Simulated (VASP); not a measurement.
# MgSe (P6_3mc) in VASP: a series of runs

The runs below take MgSe through single point, with PBEsol, PBE.

Program: VASP 6.6.1. These are calculated values, not measurements. Logs are shortened: lines on timing, memory, paths and dates and some standing lists are left out, and cuts for length are marked.

**1. The crystal as given**

Symmetry: P6_3mc, No. 186, hexagonal system. The conventional cell has a = 4.253 Å, b = 4.253 Å, c = 6.868 Å, α = 90.00°, β = 90.00°, γ = 120.00°. Around Mg (site symmetry 3m) lie 4 Se at 2.59 to 2.60 Å. Se (site symmetry 3m) is surrounded by 4 Mg at 2.59 to 2.60 Å.

The cell was built by a generator and needn't be a form met in nature.

**2. Single point, PBEsol**

Contents of INCAR:

```
PREC     = Accurate       # precision mode
ENCUT    = 520            # plane-wave cutoff, eV
EDIFF    = 1E-7           # SCF threshold, eV
ISMEAR   = 0              # smearing method
SIGMA    = 0.03           # smearing width, eV
LREAL    = False          # projectors in reciprocal space
LASPH    = True           # aspherical terms in the spheres
NELM     = 100            # most SCF steps
ALGO     = Fast           # electronic algorithm
ISIF     = 2              # what is computed and relaxed
LWAVE    = False          # write WAVECAR
LCHARG   = True           # write CHGCAR
GGA      = PS             # functional
LVHAR    = True         
KPAR     = 4
```

Contents of KPOINTS:

```
Automatic mesh
0
Gamma
  8 8 4
```

Contents of POSCAR:

```
MgSe
1.0
    4.2533280000      0.0000000000      0.0000000000
   -2.1266640000      3.6834900000      0.0000000000
    0.0000000000      0.0000000000      6.8678500000
Mg Se
2 2
Direct
    0.6666670000      0.3333330000      0.4983160000
    0.3333330000      0.6666670000      0.9983160000
    0.6666670000      0.3333330000      0.8768460000
    0.3333330000      0.6666670000      0.3768460000
```

Potentials or basis: VASP PAW PBE potentials, release 64 (Mg, Se).

Started as:

```bash
cat potpaw_PBE.64/Mg/POTCAR potpaw_PBE.64/Se/POTCAR > POTCAR
mpirun -np 4 vasp_std > vasp.out
```

OUTCAR:

```text
PREC = Accurate
   ENCUT = 520
   EDIFF = 1E-7
   ISMEAR = 0
   LREAL = False
   LASPH = True
   NELM = 100
   ISIF = 2
   GGA = PS

 ion  position               nearest neighbor table
   1  0.667  0.333  0.498-   4 2.59   4 2.59   4 2.59   3 2.60
   2  0.333  0.667  0.998-   3 2.59   3 2.59   3 2.59   4 2.60
   3  0.667  0.333  0.877-   2 2.59   2 2.59   2 2.59   1 2.60
   4  0.333  0.667  0.377-   1 2.59   1 2.59   1 2.59   2 2.60

  LATTYP: Found a hexagonal cell.
 ALAT       =     4.2533280000
 C/A-ratio  =     1.6147003006

  Lattice vectors:

 A1 = (   4.2533280000,   0.0000000000,   0.0000000000)
 A2 = (  -2.1266640000,   3.6834900000,   0.0000000000)
 A3 = (   0.0000000000,   0.0000000000,   6.8678500000)

Analysis of symmetry for initial positions (statically):
=====================================================================
 Subroutine PRICEL returns:
 Original cell was already a primitive cell.

 Routine SETGRP: Setting up the symmetry group for a
 hexagonal supercell.

 Subroutine GETGRP returns: Found 12 space group operations
 (whereof  6 operations were pure point group operations)
 out of a pool of 24 trial point group operations.

The static configuration has the point symmetry C_3v.
 The point group associated with its full space group is C_6v.

Analysis of symmetry for dynamics (positions and initial velocities):
=====================================================================
 Subroutine PRICEL returns:
 Original cell was already a primitive cell.

 Routine SETGRP: Setting up the symmetry group for a
 hexagonal supercell.

 Subroutine GETGRP returns: Found 12 space group operations
 (whereof  6 operations were pure point group operations)
 out of a pool of 24 trial point group operations.

The dynamic configuration has the point symmetry C_3v.
 The point group associated with its full space group is C_6v.

 Subroutine INISYM returns: Found 12 space group operations
 (whereof  6 operations are pure point group operations),
 and found     1 'primitive' translations

----------------------------------------------------------------------------------------

                                     Primitive cell

  volume of cell :     107.5992

  direct lattice vectors                    reciprocal lattice vectors
     4.253328000  0.000000000  0.000000000     0.235110013  0.135740833  0.000000000
    -2.126664000  3.683490000  0.000000000     0.000000000  0.271481665  0.000000000
     0.000000000  0.000000000  6.867850000     0.000000000  0.000000000  0.145605976

  length of vectors
     4.253328000  4.253327915  6.867850000     0.271481660  0.271481665  0.145605976

  position of ions in fractional coordinates (direct lattice)
     0.666667000  0.333333000  0.498316000
     0.333333000  0.666667000  0.998316000
     0.666667000  0.333333000  0.876846000
     0.333333000  0.666667000  0.376846000

  ion indices of the primitive-cell ions
   primitive index   ion index
                 1           1
                 2           2
                 3           3
                 4           4

----------------------------------------------------------------------------------------

 KPOINTS: Automatic mesh

Automatic generation of k-mesh.
 Grid dimensions read from file:
 generate k-points for:    8    8    4

 Generating k-lattice:

  Cartesian coordinates                     Fractional coordinates (reciprocal lattice)
     0.029388752  0.016967604  0.000000000     0.125000000 -0.000000000  0.000000000
     0.000000000  0.033935208  0.000000000     0.000000000  0.125000000  0.000000000
     0.000000000  0.000000000  0.036401494     0.000000000  0.000000000  0.250000000

  Length of vectors
     0.033935208  0.033935208  0.036401494

  Shift w.r.t. Gamma in fractional coordinates (k-lattice)
     0.000000000  0.000000000  0.000000000

 Subroutine IBZKPT returns following result:
 ===========================================

 Found     30 irreducible k-points:

 Following reciprocal coordinates:
            Coordinates               Weight
  0.000000  0.000000  0.000000      1.000000
  0.125000 -0.000000  0.000000      6.000000
  0.250000 -0.000000  0.000000      6.000000
  0.375000 -0.000000  0.000000      6.000000
  0.500000 -0.000000  0.000000      3.000000
  0.125000  0.125000  0.000000      6.000000
[... 16 lines left out ...]
  0.250000 -0.000000  0.500000      6.000000
  0.375000 -0.000000  0.500000      6.000000
 [... further k-points ...]
   k-points           NKPTS =     30   k-points in BZ     NKDIM =     30   number of bands    NBANDS=     12
   number of dos      NEDOS =    301   number of ions     NIONS =      4
   total plane-waves  NPLWV =  55296
   dimension x,y,z NGX =    32 NGY =   32 NGZ =   54
   dimension x,y,z NGXF=    64 NGYF=   64 NGZF=  108
   ions per type =               2   2
   NGX,Y,Z   is equivalent  to a cutoff of  12.51, 12.51, 13.07 a.u.
   NGXF,Y,Z  is equivalent  to a cutoff of  25.02, 25.02, 26.14 a.u.
 SYSTEM =  unknown system
   PREC   = accura    normal or accurate (medium, high low for compatibility)
   ISTART =      0    job   : 0-new  1-cont  2-samecut
   ICHARG =      2    charge: 1-file 2-atom 10-const
   ISPIN  =      1    spin polarized calculation?
   LNONCOLLINEAR =      F non collinear calculations
   LSORBIT =      F    spin-orbit coupling
   LASPH  =      T    aspherical Exc in radial PAW
   ENCUT  =  520.0 eV  38.22 Ry    6.18 a.u.   7.91  7.91 12.77*2*pi/ulx,y,z
   NELM   =    100;   NELMIN=  2; NELMDL= -5     # of ELM steps
   EDIFF  = 0.1E-06   stopping-criterion for ELM
   LREAL  =      F    real-space projection
   EDIFFG = 0.1E-05   stopping-criterion for IOM
   NSW    =      0    number of steps for IOM
   IBRION =     -1    ionic relax: 0-MD 1-quasi-New 2-CG
   NFREE  =      0    steps in history (QN), initial steepest desc. (CG)
   ISIF   =      2    stress and relaxation
   ISYM   =      2    0-nonsym 1-usesym 2-fastsym
   POTIM  = 0.5000    time-step for ionic-motion
   TEBEG  =    0.0;   TEEND  =   0.0 temperature during run
   PSTRESS=    0.0 pullay stress
   NELECT =      16.0000    total number of electrons
   NUPDOWN=      -1.0000    fix difference up-down
   EMIN   =  10.00;   EMAX   =-10.00  energy-range for DOS
   EFERMI =   0.00;   METHOD = LEGACY
   ISMEAR =     0;   SIGMA  =   0.03  broadening in eV -4-tet -1-fermi 0-gaus
   EFERMI_NEDOS =   21; number of points for ismear=-14 and -15
   IALGO  =     68    algorithm
   IMIX   =      4    mixing-type and parameters
     AMIX     =   0.40;   BMIX     =  1.00
     AMIX_MAG =   1.60;   BMIX_MAG =  1.00
  volume/ion in A,a.u.               =      26.90       181.53
  Fermi-wavevector in a.u.,A,eV,Ry     =   0.867318  1.638994 10.234857  0.752241
  Thomas-Fermi vector in A             =   1.985835
   LORBIT       =      0    0 simple, 1 ext, 2 COOP (PROOUT), +10 PAW based schemes
   GGA     = PS    functional components
   LHFCALC =     F    Hartree Fock is set to
   AEXX    =    0.0000 exact exchange contribution
   IVDW    =     0    specifies the selected vdW correction
   LEPSILON=     F    determine dielectric tensor
   LRPA    =     F    only Hartree local field effects (RPA)
 non-spin polarized calculation
 RMM-DIIS sequential band-by-band and
 Gauss-broadening in eV      SIGMA  =   0.03
  energy-cutoff  :      520.00
  volume of cell :      107.60
 maximum number of plane-waves:      2919
 NGX is ok and might be reduce to    32
   NGX = 15   NGY = 15   NGZ = 25

 number of electron      15.9999999 magnetization

 Free energy of the ion-electron system (eV)
  ---------------------------------------------------
  ext. energy  EPLUGINS =         0.00000000
  ---------------------------------------------------
  free energy    TOTEN  =       -16.02274367 eV

  energy without entropy =      -16.02274367  energy(sigma->0) =      -16.02274367

 E-fermi :   0.6454     XC(G=0):  -8.2584

 val. band max:        0.5087272894   @ k =   0.0000   0.0000   0.0000
 cond. band min:       2.9323452759   @ k =   0.0000   0.0000   0.0000
 fundamental gap:      2.4236179865
 Fermi energy:         0.6453879263

 k-point     1 :       0.0000    0.0000    0.0000
  band No.  band energies     occupation
      1     -11.1116      2.00000
      2     -10.5585      2.00000
      3      -2.7038      2.00000
      4       0.0154      2.00000
      5       0.0154      2.00000
      6       0.4474      2.00000
      7       0.4474      2.00000
      8       0.5087      2.00000
      9       2.9323      0.00000
     10       4.2709      0.00000
     11       7.1927      0.00000
     12       7.1928      0.00000

 k-point     2 :       0.1250   -0.0000    0.0000
  band No.  band energies     occupation
      1     -11.0501      2.00000
      2     -10.5276      2.00000
      3      -2.5908      2.00000
      4      -0.4947      2.00000
      5      -0.1504      2.00000
      6      -0.1163      2.00000
      7       0.4032      2.00000
      8       0.4458      2.00000
      9       3.6223      0.00000
     10       4.8307      0.00000
     11       6.7866      0.00000
     12       7.4845      0.00000

 k-point     3 :       0.2500   -0.0000    0.0000
  band No.  band energies     occupation
      1     -10.8877      2.00000
      2     -10.4575      2.00000
      3      -2.2840      2.00000
      4      -1.4234      2.00000
      5      -1.0458      2.00000
      6      -0.3801      2.00000
      7       0.2312      2.00000
      8       0.2741      2.00000
      9       4.6149      0.00000
     10       5.1775      0.00000
     11       6.4473      0.00000
     12       7.0551      0.00000
[... 286 lines left out ...]
 k-point    23 :       0.2500   -0.0000    0.5000
  band No.  band energies     occupation
      1     -10.6822      2.00000
      2     -10.6822      2.00000
      3      -1.8836      2.00000
      4      -1.8836      2.00000
      5      -0.4108      2.00000
      6      -0.4108      2.00000
      7      -0.0798      2.00000
      8      -0.0798      2.00000
      9       5.0957      0.00000
     10       5.0957      0.00000
     11       6.4474      0.00000
     12       6.4474      0.00000

 k-point    24 :       0.3750   -0.0000    0.5000
  band No.  band energies     occupation
      1     -10.5514      2.00000
      2     -10.5514      2.00000
      3      -2.3743      2.00000
      4      -2.3743      2.00000
      5      -0.3796      2.00000
      6      -0.3796      2.00000
      7      -0.2662      2.00000
      8      -0.2662      2.00000
      9       4.6139      0.00000
     10       4.6139      0.00000
     11       6.1884      0.00000
     12       6.1884      0.00000

 [... further k-points ...]

------------------------ aborting loop because EDIFF is reached ----------------------------------------

  FORCE on cell =-STRESS in cart. coord.  units (eV):
  Direction    XX          YY          ZZ          XY          YZ          ZX
  --------------------------------------------------------------------------------------
  -------------------------------------------------------------------------------------
  Total       -0.8311573     -0.8311573     -0.8811937      0.0000000     -0.0000000      0.0000000
  in kB      -12.3761237    -12.3761230    -13.1211766      0.0000000     -0.0000000      0.0000000
  external PRESSURE =     -12.6244744 kB  Pullay stress =       0.0000000 kB

 VOLUME and BASIS-vectors are now :
 -----------------------------------------------------------------------------
  energy-cutoff  :      520.00
  volume of cell :      107.60
      direct lattice vectors                 reciprocal lattice vectors
     4.253328000  0.000000000  0.000000000     0.235110013  0.135740833  0.000000000
    -2.126664000  3.683490000  0.000000000     0.000000000  0.271481665  0.000000000
     0.000000000  0.000000000  6.867850000     0.000000000  0.000000000  0.145605976

 POSITION                                       TOTAL-FORCE (eV/Angst)
 -----------------------------------------------------------------------------------
      2.12667      1.22783      3.42236         0.000000     -0.000000     -0.005580
     -0.00000      2.45566      6.85628         0.000000      0.000000     -0.005580
      2.12667      1.22783      6.02205         0.000000      0.000000      0.005580
     -0.00000      2.45566      2.58812        -0.000000     -0.000000      0.005580
 -----------------------------------------------------------------------------------
    total drift:                               -0.000757      0.000437     -0.000120

  FREE ENERGIE OF THE ION-ELECTRON SYSTEM (eV)
  ---------------------------------------------------
  free  energy   TOTEN  =       -16.0227436720 eV

  energy  without entropy=      -16.0227436720  energy(sigma->0) =      -16.02274367
```

Run time: 11 s. Hardware: 4 MPI ranks of Intel Xeon 6975P-C (Granite Rapids), shared host; peak memory 0.23 GiB.

What came out:

* Free energy: -16.0227 eV
* Pressure: -1.3 GPa
* Largest force: 0.006 eV/Å
* Band gap on the k mesh: 2.42 eV, direct

Forces in eV/Å, atoms in the order of the input:
```
Mg   0.000  0.000 -0.006
Mg   0.000  0.000 -0.006
Se   0.000  0.000  0.006
Se   0.000  0.000  0.006
```

Levels at points of the mesh, in eV from the valence-band top:
```csv
k point,band 5,band 6,band 7,band 8,band 9,band 10,band 11,band 12
"(0.00, 0.00, 0.00)",-0.49,-0.06,-0.06,0.00,2.42,3.76,6.68,6.68
"(0.50, 0.00, 0.00)",-1.89,-1.19,-0.94,-0.43,4.06,4.52,5.01,6.76
"(0.00, 0.00, 0.50)",-0.29,-0.29,-0.29,-0.29,3.98,3.98,6.79,6.79
"(0.50, 0.00, 0.50)",-0.85,-0.85,-0.83,-0.83,3.91,3.91,5.47,5.47
```

Caveat: the PAW data sets were made with another functional, which shifts forces and pressure a little. As with any semilocal functional, this PBEsol gap is likely too small.

**3. Single point, PBE**

Contents of INCAR:

```
PREC     = Normal         # precision mode
ENCUT    = 520            # plane-wave cutoff, eV
EDIFF    = 1E-5           # SCF threshold, eV
ISMEAR   = 0              # smearing method
SIGMA    = 0.05           # smearing width, eV
LREAL    = Auto         
LASPH    = True           # aspherical terms in the spheres
NELM     = 80             # most SCF steps
ALGO     = Fast           # electronic algorithm
ISIF     = 2              # what is computed and relaxed
LWAVE    = False          # write WAVECAR
LCHARG   = False          # write CHGCAR
GGA      = PE             # functional
KPAR     = 4
```

Contents of KPOINTS:

```
Automatic mesh
0
Gamma
  5 5 3
```

Contents of POSCAR:

```
MgSe
1.0
    4.2533280000      0.0000000000      0.0000000000
   -4.2533280000      7.3669800000      0.0000000000
    0.0000000000      0.0000000000      6.8678500000
Mg Se
4 4
Direct
    0.6666670000      0.1666665000      0.4983160000
    0.6666670000      0.6666665000      0.4983160000
    0.3333330000      0.3333335000      0.9983160000
    0.3333330000      0.8333335000      0.9983160000
    0.6666670000      0.1666665000      0.8768460000
    0.6666670000      0.6666665000      0.8768460000
    0.3333330000      0.3333335000      0.3768460000
    0.3333330000      0.8333335000      0.3768460000
```

Potentials or basis: VASP PAW PBE potentials, release 64 (Mg, Se).

Started as:

```bash
cat potpaw_PBE.64/Mg/POTCAR potpaw_PBE.64/Se/POTCAR > POTCAR
mpirun -np 4 vasp_std > vasp.out
```

OUTCAR:

```text
PREC = Normal
   ENCUT = 520
   EDIFF = 1E-5
   ISMEAR = 0
   LREAL = Auto
   LASPH = True
   NELM = 80
   ISIF = 2
   GGA = PE

 ion  position               nearest neighbor table
   1  0.667  0.167  0.498-   8 2.59   7 2.59   7 2.59   5 2.60
   2  0.667  0.667  0.498-   7 2.59   8 2.59   8 2.59   6 2.60
   3  0.333  0.333  0.998-   6 2.59   5 2.59   5 2.59   7 2.60
   4  0.333  0.833  0.998-   5 2.59   6 2.59   6 2.59   8 2.60
   5  0.667  0.167  0.877-   4 2.59   3 2.59   3 2.59   1 2.60
   6  0.667  0.667  0.877-   3 2.59   4 2.59   4 2.59   2 2.60
   7  0.333  0.333  0.377-   2 2.59   1 2.59   1 2.59   3 2.60
   8  0.333  0.833  0.377-   1 2.59   2 2.59   2 2.59   4 2.60

  LATTYP: Found a simple orthorhombic cell.
 ALAT       =     4.2533280000
 B/A-ratio  =     1.6147003006
 C/A-ratio  =     1.7320507612

  Lattice vectors:

 A1 = (  -4.2533280000,   0.0000000000,   0.0000000000)
 A2 = (   0.0000000000,   0.0000000000,   6.8678500000)
 A3 = (   0.0000000000,   7.3669800000,   0.0000000000)

[... 201 lines left out ...]
 fundamental gap:      2.5589183669
 Fermi energy:         0.8125259616

 k-point     1 :       0.0000    0.0000    0.0000
  band No.  band energies     occupation
      1     -11.0015      2.00000
      2     -10.4817      2.00000
      3     -10.4527      2.00000
      4     -10.2987      2.00000
      5      -2.5740      2.00000
      6      -2.3717      2.00000
[... 421 lines left out ...]
     20       5.7930      0.00000
     21       6.2605      0.00000

------------------------ aborting loop because EDIFF is reached ----------------------------------------

  FORCE on cell =-STRESS in cart. coord.  units (eV):
  Direction    XX          YY          ZZ          XY          YZ          ZX
  --------------------------------------------------------------------------------------
  -------------------------------------------------------------------------------------
  Total        0.1066245      0.0669754     -0.0230169      0.0000000      0.0000000      0.0000000
  in kB        0.7938317      0.4986394     -0.1713638      0.0000000      0.0000000      0.0000000
  external PRESSURE =       0.3737024 kB  Pullay stress =       0.0000000 kB

 VOLUME and BASIS-vectors are now :
 -----------------------------------------------------------------------------
  energy-cutoff  :      520.00
  volume of cell :      215.20
      direct lattice vectors                 reciprocal lattice vectors
     4.253328000  0.000000000  0.000000000     0.235110013  0.135740833  0.000000000
    -4.253328000  7.366980000  0.000000000     0.000000000  0.135740833  0.000000000
     0.000000000  0.000000000  6.867850000     0.000000000  0.000000000  0.145605976

 POSITION                                       TOTAL-FORCE (eV/Angst)
 -----------------------------------------------------------------------------------
      2.12667      1.22783      3.42236        -0.000000      0.000340      0.009756
      0.00000      4.91132      3.42236        -0.000000      0.000340      0.009756
     -0.00000      2.45566      6.85628        -0.000000     -0.000340      0.009756
     -2.12667      6.13915      6.85628        -0.000000     -0.000340      0.009756
      2.12667      1.22783      6.02205         0.000000      0.000511     -0.009756
      0.00000      4.91132      6.02205        -0.000000      0.000511     -0.009756
     -0.00000      2.45566      2.58812         0.000000     -0.000511     -0.009756
     -2.12667      6.13915      2.58812         0.000000     -0.000511     -0.009756
 -----------------------------------------------------------------------------------
    total drift:                               -0.000001     -0.000001     -0.085060

  FREE ENERGIE OF THE ION-ELECTRON SYSTEM (eV)
  ---------------------------------------------------
  free  energy   TOTEN  =       -30.1184791364 eV

  energy  without entropy=      -30.1184791364  energy(sigma->0) =      -30.11847914
```

Wall time 10 s (4 MPI ranks of Intel Xeon 6975P-C (Granite Rapids), shared host); peak memory 0.22 GiB.

Results:

| Item | Value |
| --- | --- |
| Free energy | -30.1185 eV |
| Pressure | 0.0 GPa |
| Largest force | 0.010 eV/Å |
| Band gap on the k mesh | 2.56 eV |

Forces on the atoms (eV/Å):
```
Mg   0.000  0.000  0.010
Mg   0.000  0.000  0.010
Mg   0.000  0.000  0.010
Mg   0.000  0.000  0.010
Se   0.000  0.001 -0.010
Se   0.000  0.001 -0.010
Se   0.000 -0.001 -0.010
Se   0.000 -0.001 -0.010
```

Caveat: an odd mesh through Γ misses points on the zone boundary, where band edges often lie.

Checking the settings:

There is a warning in the output of one of the VASP runs behind these results (MgSe, PBE, 5×5×3 mesh):

```
You have a (more or less) 'small supercell' and for smaller cells
it is recommended to use the reciprocal-space projection scheme!
The real-space optimization is not efficient for small cells and it
is also less accurate ...
Therefore, set LREAL=.FALSE. in the INCAR file.
```

LREAL = Auto evaluates the projectors on a real-space grid. That approximation is meant to save time in large cells, and LREAL = .FALSE. avoids its error.

The run was repeated with this line in the INCAR, all else as before:

```
LREAL = .FALSE.
```

The warning no longer appears.

|  | first run | second run |
| --- | --- | --- |
| energy per atom, σ → 0 (eV) | -3.7648 | -3.7646 |
| pressure (GPa) | 0.04 | 0.04 |
| gap on the k mesh (eV) | 2.56 | 2.56 |
| largest force on an atom (eV/Å) | 0.010 | 0.003 |

Here the changes are small in absolute terms, which could only be known by checking.

Both runs used VASP 6.6.1, the later one in a build with local bug fixes. The second took 25 s on one core of an Intel Xeon 6975P-C, on a shared host.
